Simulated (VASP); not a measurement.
## BAs: dielectric tensor with r2SCAN

BAs:

```
CELL_PARAMETERS angstrom
0.01938 2.38732 2.38732
2.38732 0.01938 2.38732
2.38732 2.38732 0.01938
ATOMIC_POSITIONS crystal
B 0.00034 0.00034 0.00034
As 0.24966 0.24966 0.24966
```

This cell differs from its parent crystal: epitaxial 111 strain -1.0%.

| Item | Value |
| --- | --- |
| Program | VASP 6.6.1 |
| Task | dielectric tensor |
| Functional | r2SCAN |
| Potentials or basis | VASP PAW PBE potentials, release 64 (B, As) |
| Cutoff | 520 eV |
| k mesh | 8 × 8 × 8 |
| Occupations | gaussian, width 0.01 eV |
| Spin | no spin polarisation |
| Dipole correction | no |
| Further INCAR settings | ALGO = Normal; EDIFF = 1e-08 |

```yaml
Band_gap_on_the_k_mesh: 1.33 eV (least direct gap 3.28 eV)
Electronic_dielectric_tensor_diagonal: 9.15
Born_charges_mean_of_the_diagonal: B -0.45; As +0.45 e
```

Levels at points of the mesh, in eV from the valence-band top:
| k point | band 1 | band 2 | band 3 | band 4 | band 5 | band 6 | band 7 | band 8 |
| --- | --- | --- | --- | --- | --- | --- | --- | --- |
| (0.00, 0.00, 0.00) | -16.32 | -0.10 | 0.00 | 0.00 | 3.28 | 3.49 | 3.49 | 5.32 |
| (0.50, 0.00, 0.00) | -13.22 | -9.38 | -2.05 | -2.01 | 2.96 | 4.97 | 5.06 | 9.55 |
| (0.50, 0.50, 0.00) | -11.79 | -9.18 | -4.47 | -4.34 | 1.50 | 1.70 | 12.23 | 12.27 |
| (0.50, 0.50, 0.50) | -13.34 | -9.39 | -1.91 | -1.91 | 3.20 | 5.11 | 5.11 | 9.65 |

Electronic dielectric tensor:
```
9.15 0.08 0.08
0.08 9.15 0.08
0.08 0.08 9.15
```

Born effective charge tensors (e):
atom 1, B
```
-0.45  0.01  0.01
 0.01 -0.45  0.01
 0.01  0.01 -0.45
```
atom 2, As
```
 0.45 -0.01 -0.01
-0.01  0.45 -0.01
-0.01 -0.01  0.45
```

Dipole moments of the cell (e·Å, modulo the quantum; the electronic one includes what the last applied field induces): ionic 5.989, 5.989, 5.989; electronic 0.005, 0.005, 0.017

Run time: 22 min on 1 thread of Intel(R) Xeon(R) Platinum 8488C (Sapphire Rapids), with other jobs on the host, peak memory 0.31 GiB.

Caveat: the cell differs from its parent crystal (epitaxial 111 strain -1.0%). A k mesh can miss the band edges.

Follow-up:

The output of the VASP run above holds a warning:

```
One or more components of EFIELD_PEAD are too large for comfort. In
all probability, you are too near to the onset of Zener tunneling.
Possible SOLUTIONS:
) Choose a smaller electric field.
) Use a less dense grid of k-points.
```

The finite field is too strong for this gap and k mesh. Near the onset of Zener tunnelling the polarised state is no longer stable, and the response needn't be linear. A weaker field also needs a tight EDIFF, as the signal shrinks with it.

The run was repeated with this line in the INCAR, and nothing else changed:

```
EFIELD_PEAD = 0.002 0.002 0.002
```

The warning no longer appears.

|  | first run | second run |
| --- | --- | --- |
| electronic dielectric constant, mean of the diagonal | 9.15 | 9.13 |

Here the values hardly move, which could only be known by checking.

Both runs used VASP 6.6.1, the later one in a build with local bug fixes. The second took 15 min on one core of an Intel Xeon Platinum 8375C, on a shared host.

The run was launched with:

```sh
cat potpaw_PBE.64/B/POTCAR potpaw_PBE.64/As/POTCAR > POTCAR
mpirun -np 1 vasp_std > vasp.out
```
